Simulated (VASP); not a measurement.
# GaAs (F-43m) in VASP: a series of runs, part 2 of 2

VASP 6.6.1.

**4. Phonons, r2SCAN**

This run uses another cell than the first one, of 22.78 Å³/atom, 1.004 times its volume.

File POSCAR:

```
GaAs
1.0
    0.0000000000      2.8347133399      2.8347133399
    2.8347133399      0.0000000000      2.8347133399
    2.8347133399      2.8347133399      0.0000000000
  Ga              As
     1     1
Direct
     0.0000000000000000    0.0000000000000000    0.0000000000000000
     0.2500000000000000    0.2500000000000000    0.2500000000000000
```

File INCAR.step1:

```
PREC = Accurate
ENCUT = 600
EDIFF = 1E-8
ISMEAR = 0
SIGMA = 0.03
LREAL = F
LASPH = T
NELM = 80
ALGO = Normal
ISIF = 3
LWAVE = F
LCHARG = F
METAGGA = R2SCAN
LMIXTAU = T
IBRION = 2
NSW = 40
EDIFFG = -0.002
```

File INCAR.step2:

```
PREC = Accurate
ENCUT = 600
EDIFF = 1E-8
ISMEAR = 0
SIGMA = 0.03
LREAL = F
LASPH = T
NELM = 80
ALGO = Normal
ISIF = 2
LWAVE = F
LCHARG = F
METAGGA = R2SCAN
LMIXTAU = T
IBRION = 6
NFREE = 2
POTIM = 0.015
NSW = 1
```

File KPOINTS:

```
regular mesh
0
Gamma
  10 10 10
```

Potentials or basis: VASP PAW PBE potentials, release 64 (Ga_d, As).

Launch:

```console
$ cat potpaw_PBE.64/Ga_d/POTCAR potpaw_PBE.64/As/POTCAR > POTCAR
$ cp INCAR.step1 INCAR
$ mpirun -np 1 vasp_std > vasp.out
$ cp CONTCAR POSCAR
$ cp INCAR.step2 INCAR
$ mpirun -np 1 vasp_std > vasp.out
```

OUTCAR:

```text
PREC = Accurate
   ENCUT = 600
   EDIFF = 1E-8
   ISMEAR = 0
   LREAL = F
   LASPH = T
   NELM = 80
   ISIF = 2
   METAGGA = R2SCAN
   IBRION = 6
   NFREE = 2
   POTIM = 0.015
   NSW = 1

 ion  position               nearest neighbor table
   1  0.000  0.000  0.000-   2 2.45   2 2.45   2 2.45   2 2.45
   2  0.250  0.250  0.250-   1 2.45   1 2.45   1 2.45   1 2.45

  LATTYP: Found a face centered cubic cell.
 ALAT       =     5.6683547198
[... 769 lines left out ...]
  x     0.00000    -0.00000    -0.00000     0.00000     6.93426     0.00000
  y    -0.00000     0.00000    -0.00000     0.00000     0.00000     6.93426
  z    -0.00000    -0.00000     0.00000     6.93426     0.00000     0.00000

 INTERNAL STRAIN TENSOR FOR ION    2 for displacements in x,y,z  (eV/Angst):
          X           Y           Z          XY          YZ          ZX
  --------------------------------------------------------------------------------
  x     0.00000     0.00000     0.00000     0.00000    -7.00240     0.00000
  y     0.00000    -0.00000     0.00000     0.00000     0.00000    -7.00240
  z     0.00000     0.00000     0.00000    -7.00240     0.00000     0.00000

 Eigenvectors and eigenvalues of the dynamical matrix
 ----------------------------------------------------

   1 f  =    7.947362 THz    49.934749 2PiTHz  265.095463 cm-1    32.867634 meV
             X         Y         Z           dx          dy          dz
      0.000000  0.000000  0.000000     0.716219    0.000000    0.000000
      1.417089  1.417089  1.417089    -0.697876    0.000000    0.000000
[... 21 lines left out ...]
   6 f/i=    0.039777 THz     0.249924 2PiTHz    1.326804 cm-1     0.164503 meV
             X         Y         Z           dx          dy          dz
      0.000000  0.000000  0.000000    -0.227173   -0.457715   -0.475311
      1.417089  1.417089  1.417089    -0.233144   -0.469745   -0.487804

 ELASTIC MODULI CONTR FROM IONIC RELAXATION (kBar)
 Direction    XX          YY          ZZ          XY          YZ          ZX
 --------------------------------------------------------------------------------
 XX          -0.0000     -0.0000     -0.0000      0.0000      0.0000      0.0000
 YY          -0.0000     -0.0000     -0.0000      0.0000      0.0000     -0.0000
 ZZ          -0.0000     -0.0000     -0.0000      0.0000      0.0000      0.0000
 XY           0.0000      0.0000      0.0000   -183.0142      0.0000      0.0000
 YZ           0.0000      0.0000      0.0000      0.0000   -183.0142      0.0000
 ZX           0.0000     -0.0000      0.0000      0.0000      0.0000   -183.0142
 --------------------------------------------------------------------------------
```

OSZICAR.step1:

```text
N       E                     dE             d eps       ncg     rms          rms(c)
DAV:   1     0.680043535270E+02    0.68004E+02   -0.10297E+04  1238   0.212E+03
DAV:   2    -0.221579331787E+02   -0.90162E+02   -0.86847E+02  1317   0.356E+02
DAV:   3    -0.290218385693E+02   -0.68639E+01   -0.68291E+01  1577   0.813E+01
[... 32 lines left out ...]
DAV:  10    -0.270570298548E+02    0.15064E-07   -0.17911E-08   950   0.105E-03    0.767E-05
DAV:  11    -0.270570297699E+02    0.84866E-07   -0.29555E-09   611   0.496E-04    0.174E-04
DAV:  12    -0.270570297579E+02    0.11971E-07   -0.10934E-09   611   0.263E-04    0.500E-05
DAV:  13    -0.270570297713E+02   -0.13415E-07   -0.29839E-10   611   0.193E-04    0.995E-06
DAV:  14    -0.270570297731E+02   -0.17467E-08   -0.82524E-11   611   0.121E-04
   2 F= -.27057030E+02 E0= -.27057030E+02  d E =-.536502E-05
```

Run time: 13 min. Hardware: 1 thread of Intel Xeon Platinum 8488C (Sapphire Rapids), shared host; peak memory 0.37 GiB.

Results:

- Relaxed volume: 22.77 Å³/atom
- Relaxed cell: a = 4.008 Å, b = 4.008 Å, c = 4.008 Å, α = 60.00°, β = 60.00°, γ = 60.00°
- Space group after relaxing (to 0.05 Å): F-43m (No. 216)
- Highest phonon frequency at Γ, LO-TO splitting left out: 265 cm⁻¹

Final structure:
```
Ga As
1.0
     0.00000    2.83418    2.83418
     2.83418    0.00000    2.83418
     2.83418    2.83418    0.00000
Ga As
1 1
Direct
  0.00000 0.00000 0.00000
  0.25000 0.25000 0.25000
```

Phonon frequencies in cm⁻¹ (negative: imaginary):
```csv
q point,frequencies
"(0.000, 0.000, 0.000)",-1 -1 -1 265 265 265
```

Caveat: the PAW data sets were made with another functional, which shifts forces and pressure a little.

**5. G0W0 quasiparticle levels, PBE**

File POSCAR:

```
GaAs                                    
1.0
    0.0000000000      2.8313993252      2.8313993252
    2.8313993252      0.0000000000      2.8313993252
    2.8313993252      2.8313993252      0.0000000000
  Ga              As            
     1     1
Direct
     0.0000000000000000    0.0000000000000000    0.0000000000000000
     0.2500000000000000    0.2500000000000000    0.2500000000000000
```

File INCAR.step1:

```
PREC = Accurate
ENCUT = 500
EDIFF = 1E-8
ISMEAR = 0
SIGMA = 0.01
LREAL = F
LASPH = T
NELM = 80
ALGO = Fast
LWAVE = T
LCHARG = F
GGA = PE
KPAR = 4
```

File INCAR.step2:

```
PREC = Accurate
ENCUT = 500
EDIFF = 1E-8
ISMEAR = 0
SIGMA = 0.01
LREAL = F
LASPH = T
NELM = 1
ALGO = Exact
LWAVE = T
LCHARG = F
GGA = PE
KPAR = 4
NBANDS = 178
LOPTICS = T
ISTART = 1
```

File INCAR.step3:

```
PREC = Accurate
ENCUT = 500
EDIFF = 1E-8
ISMEAR = 0
SIGMA = 0.01
LREAL = F
LASPH = T
ALGO = EVGW0
LWAVE = F
LCHARG = F
GGA = PE
KPAR = 4
NELMGW = 1
NBANDS = 178
ENCUTGW = 150
NOMEGA = 48
PRECFOCK = Fast
ISTART = 1
NBANDSGW = 17
```

File KPOINTS:

```
Automatic mesh
0
Gamma
  4 4 4
```

Potentials or basis: VASP PAW PBE potentials, release 64 (Ga_d_GW, As_GW).

Launch:

```console
$ cat potpaw_PBE.64/Ga_d_GW/POTCAR potpaw_PBE.64/As_GW/POTCAR > POTCAR
$ cp INCAR.step1 INCAR
$ mpirun -np 4 vasp_std > vasp.out
$ cp INCAR.step2 INCAR
$ mpirun -np 4 vasp_std > vasp.out
$ cp INCAR.step3 INCAR
$ mpirun -np 4 vasp_std > vasp.out
```

OUTCAR:

```text
PREC = Accurate
   ENCUT = 500
   EDIFF = 1E-8
   ISMEAR = 0
   LREAL = F
   LASPH = T
   GGA = PE
   NELMGW = 1
   ENCUTGW = 150
   PRECFOCK = Fast
   ISTART = 1

 ion  position               nearest neighbor table
   1  0.000  0.000  0.000-   2 2.45   2 2.45   2 2.45   2 2.45
   2  0.250  0.250  0.250-   1 2.45   1 2.45   1 2.45   1 2.45

  LATTYP: Found a face centered cubic cell.
 ALAT       =     5.6627986504

  Lattice vectors:

[... 154 lines left out ...]
   ENCUTGWSOFT         = 120.0    soft cutoff for Coulomb kernel in GW response function in eV
   ENCUTLF             =  -1.0    cutoff for local field effects
   NELMGW              =     1    number of iterations in solving QP/BSE equation
   NELMHF              =     1    number of iterations in the inner HF iteration
   NKREDLFX            =     1    NKREDLFY  =   1   NKREDLFZ  =   1
 non-spin polarized calculation
 Gauss-broadening in eV      SIGMA  =   0.01
  energy-cutoff  :      500.00
  volume of cell :       45.40
 maximum number of plane-waves:      1174
 NGX is ok and might be reduce to    30
  NGX = 18; NGY = 18; NGZ = 18
   NGX = 15   NGY = 15   NGZ = 15
 maximum number of plane-waves:       200
 NGX is ok and might be reduce to    18

 QP shifts <psi_nk| G(iteration)W_0 |psi_nk>: iteration 1
 for sc-GW calculations column KS-energies equals QP-energies in previous step
 and V_xc(KS)=  KS-energies - (<T + V_ion + V_H > + <T+V_H+V_ion>^1  + <V_x>^1)

 k-point   1 :       0.0000    0.0000    0.0000
  band No.  KS-energies  QP-energies   sigma(KS)   V_xc(KS)     V^pw_x(r,r')   Z            occupation Imag(sigma)

      1     -10.9992     -13.2400     -25.0433     -21.7126     -35.0678       0.6727       2.0000       0.1851
      2     -10.9992     -13.2400     -25.0433     -21.7126     -35.0678       0.6727       2.0000       0.1851
      3     -10.9992     -13.2400     -25.0433     -21.7126     -35.0678       0.6727       2.0000       0.1851
      4     -10.9228     -13.1840     -25.1658     -21.8118     -35.1670       0.6742       2.0000       0.1542
      5     -10.9228     -13.1840     -25.1658     -21.8118     -35.1670       0.6742       2.0000       0.1542
      6      -8.8429      -9.2848     -11.8221     -11.1281     -18.0849       0.6367       2.0000       0.8614
[... 143 lines left out ...]
      3     -10.9558     -13.2096     -25.1280     -21.7878     -35.1601       0.6748       2.0000       0.1777
      4     -10.9332     -13.1919     -25.1424     -21.7928     -35.1473       0.6743       2.0000       0.1563
      5     -10.9186     -13.1792     -25.1646     -21.8162     -35.1741       0.6751       2.0000       0.1544
      6      -6.2918      -6.7443     -13.1044     -12.4467     -18.5873       0.6880       2.0000       0.6413
[... 9 lines left out ...]
     16      17.0959      17.0246      -9.5731      -9.4777      -3.3961       0.7470       0.0000      -0.6324
     17      17.4465      17.4422      -9.9927      -9.9868      -3.5771       0.7393       0.0000      -0.6290
```

OUTCAR.step1:

```text
PREC = Accurate
   ENCUT = 500
   EDIFF = 1E-8
   ISMEAR = 0
   LREAL = F
   LASPH = T
[... 331 lines left out ...]
 -----------------------------------------------------------------------------------
      0.00000      0.00000      0.00000        -0.000000     -0.000000     -0.000000
      1.41570      1.41570      1.41570         0.000000      0.000000      0.000000
 -----------------------------------------------------------------------------------
    total drift:                                0.000001      0.000001      0.000001

  FREE ENERGIE OF THE ION-ELECTRON SYSTEM (eV)
  ---------------------------------------------------
  free  energy   TOTEN  =        -8.0704035372 eV

  energy  without entropy=       -8.0704035372  energy(sigma->0) =       -8.07040354
```

OUTCAR.step2:

```text
PREC = Accurate
   ENCUT = 500
   EDIFF = 1E-8
   ISMEAR = 0
   LREAL = F
[... 730 lines left out ...]
     0.00000   117.07488   117.07488   117.07488    -0.00000    -0.00000    -0.00000
     1.77877    44.54021    44.54021    44.54021    -0.00000    -0.00000    -0.00000
     3.55755    24.29542    24.29542    24.29542    -0.00000    -0.00000    -0.00000
     5.33632   -17.52676   -17.52676   -17.52676     0.00000     0.00000     0.00000
     7.11510    -4.82254    -4.82254    -4.82254     0.00000    -0.00000     0.00000
     8.89387    -2.67494    -2.67494    -2.67494     0.00000    -0.00000    -0.00000
[... 92 lines left out ...]
   174.31989     0.98184     0.98184     0.98184     0.00000     0.00000     0.00000
   176.09866     0.98227     0.98227     0.98227     0.00000     0.00000     0.00000
```

Run time: 68 s. Hardware: 4 MPI ranks of AMD EPYC 9R45 (Zen 5), shared host; peak memory 0.4 GiB.

What came out:

```
Band gap on the k mesh, mean-field level : 0.46 eV, direct
Quasiparticle gap                        : 1.36 eV
Least direct quasiparticle gap           : 1.36 eV
```

Caveat: the k mesh is coarse (spacing up to 0.48 Å⁻¹), so the values aren't converged; the cutoff is under 1.25 times the usual one of these potentials, so pressure, stress and relaxed cells hold a basis-set (Pulay) error; screening cutoff and mesh are small and nothing is extrapolated, so the quasiparticle values aren't converged.

**6. Overview**

| task | level | potentials or basis | cell | k mesh | cutoff (eV) | smearing | grid for exact exchange (PRECFOCK) | screening parameter | exchange at q = 0 | by perturbation theory | GW scheme | mesh quality | gap on the mesh (eV) | pressure (GPa) |
| --- | --- | --- | --- | --- | --- | --- | --- | --- | --- | --- | --- | --- | --- | --- |
| band structure | HSE06 | VASP PAW PBE potentials, release 64 (Ga_d, As) | F-43m, 22.7 Å³/atom | 8 × 8 × 8 | 520 | gaussian 0.03 eV | Fast | 0.2 1/A | - | - | - | not flagged | 1.38 | 0.6 |
| band structure | PBE0 | VASP PAW PBE potentials, release 64 (Ga_d, As) | F-43m, 22.7 Å³/atom | 8 × 8 × 8 | 520 | gaussian 0.03 eV | Fast | - | truncated | - | - | not flagged | 1.93 | 0.4 |
| phonons | r2SCAN | VASP PAW PBE potentials, release 64 (Ga_d, As) | relaxed | 10 × 10 × 10 | 600 | gaussian 0.03 eV | - | - | - | no | - | not flagged | - | - |
| G0W0 quasiparticle levels | PBE | VASP PAW PBE potentials, release 64 (Ga_d_GW, As_GW) | F-43m, 22.7 Å³/atom | 4 × 4 × 4 | 500 | gaussian 0.01 eV | - | - | - | - | G0W0 | coarse | - | - |

Alike in all rows: no spin polarisation.

Caveats: some runs use coarse meshes; the PAW data sets were made with another functional, which shifts forces and pressure a little (some runs); the cutoff is under 1.25 times the usual one of these potentials, so pressure, stress and relaxed cells hold a basis-set (Pulay) error (some runs); screening cutoff and mesh are small and nothing is extrapolated, so the quasiparticle values aren't converged (some runs).

Total energies depend on the potentials used, so only differences within one code and one set of settings carry meaning.

**7. Against experiment**

Step 2. Measured gap of GaAs: 1.412 eV (direct; 300 K; “Evidence of valence band perturbations in GaAsN/GaAs(001): A combined variable-angle spectroscopic ellipsometry and modulated photoreflectance investigation”, 2008, arxiv:0805.2212). This calculation gives 1.38 eV (-0.03 eV). 3 values of this kind are on record (1.412 to 1.51 eV); this one was drawn at random among those near their median, those with a stated uncertainty first. Spin-orbit coupling on As, Ga is left out. The value is that of HSE06, without temperature or zero-point motion.

Step 3. Measured gap of GaAs: 1.418 eV (direct; 300 K; “Evidence of valence band perturbations in GaAsN/GaAs(001): A combined variable-angle spectroscopic ellipsometry and modulated photoreflectance investigation”, 2008, arxiv:0805.2212). This calculation gives 1.93 eV (+0.51 eV). 3 values of this kind are on record (1.412 to 1.51 eV); this one was drawn at random among those near their median, those with a stated uncertainty first. Spin-orbit coupling on As, Ga is left out. The value is that of PBE0, without temperature or zero-point motion.

Follow-up:

There is a warning in the output of one of the VASP runs behind these results (GaAs, GW on PBE, 4×4×4 mesh):

```
Automatic setting of frequency mesh for GW failed. Frequency mesh
properly not suitable for determining QP energies. Consider
increasing number of kpoints.
```

The frequency grid, with NOMEGA = 48 and OMEGAMAX left to VASP, is too coarse for a Kohn–Sham gap of 0.46 eV. The warning speaks of k-points, but it appears when OMEGAMAX/NOMEGA is more than about half the Kohn–Sham gap, and a denser frequency grid ends it on the same k mesh.

The run was repeated with these lines in the INCAR, all else as before:

```
NOMEGA = 144
OMEGAMAX = 30
```

The warning no longer appears. A third run, with NOMEGA = 240, tests whether that is enough.

|  | first run | second run | third run |
| --- | --- | --- | --- |
| quasiparticle gap (eV) | 1.36 | 1.34 | 1.32 |

Here the coarse grid did little harm: the three gaps lie within 0.04 eV. That could only be known by checking. The k mesh, the bands and the response cutoff are unchanged, so this says nothing about their convergence.

All runs used VASP 6.6.1, the later ones in a build with local bug fixes that don't change this comparison. The second took 182 s on one core of an Intel Xeon 6975P-C, on a shared host.
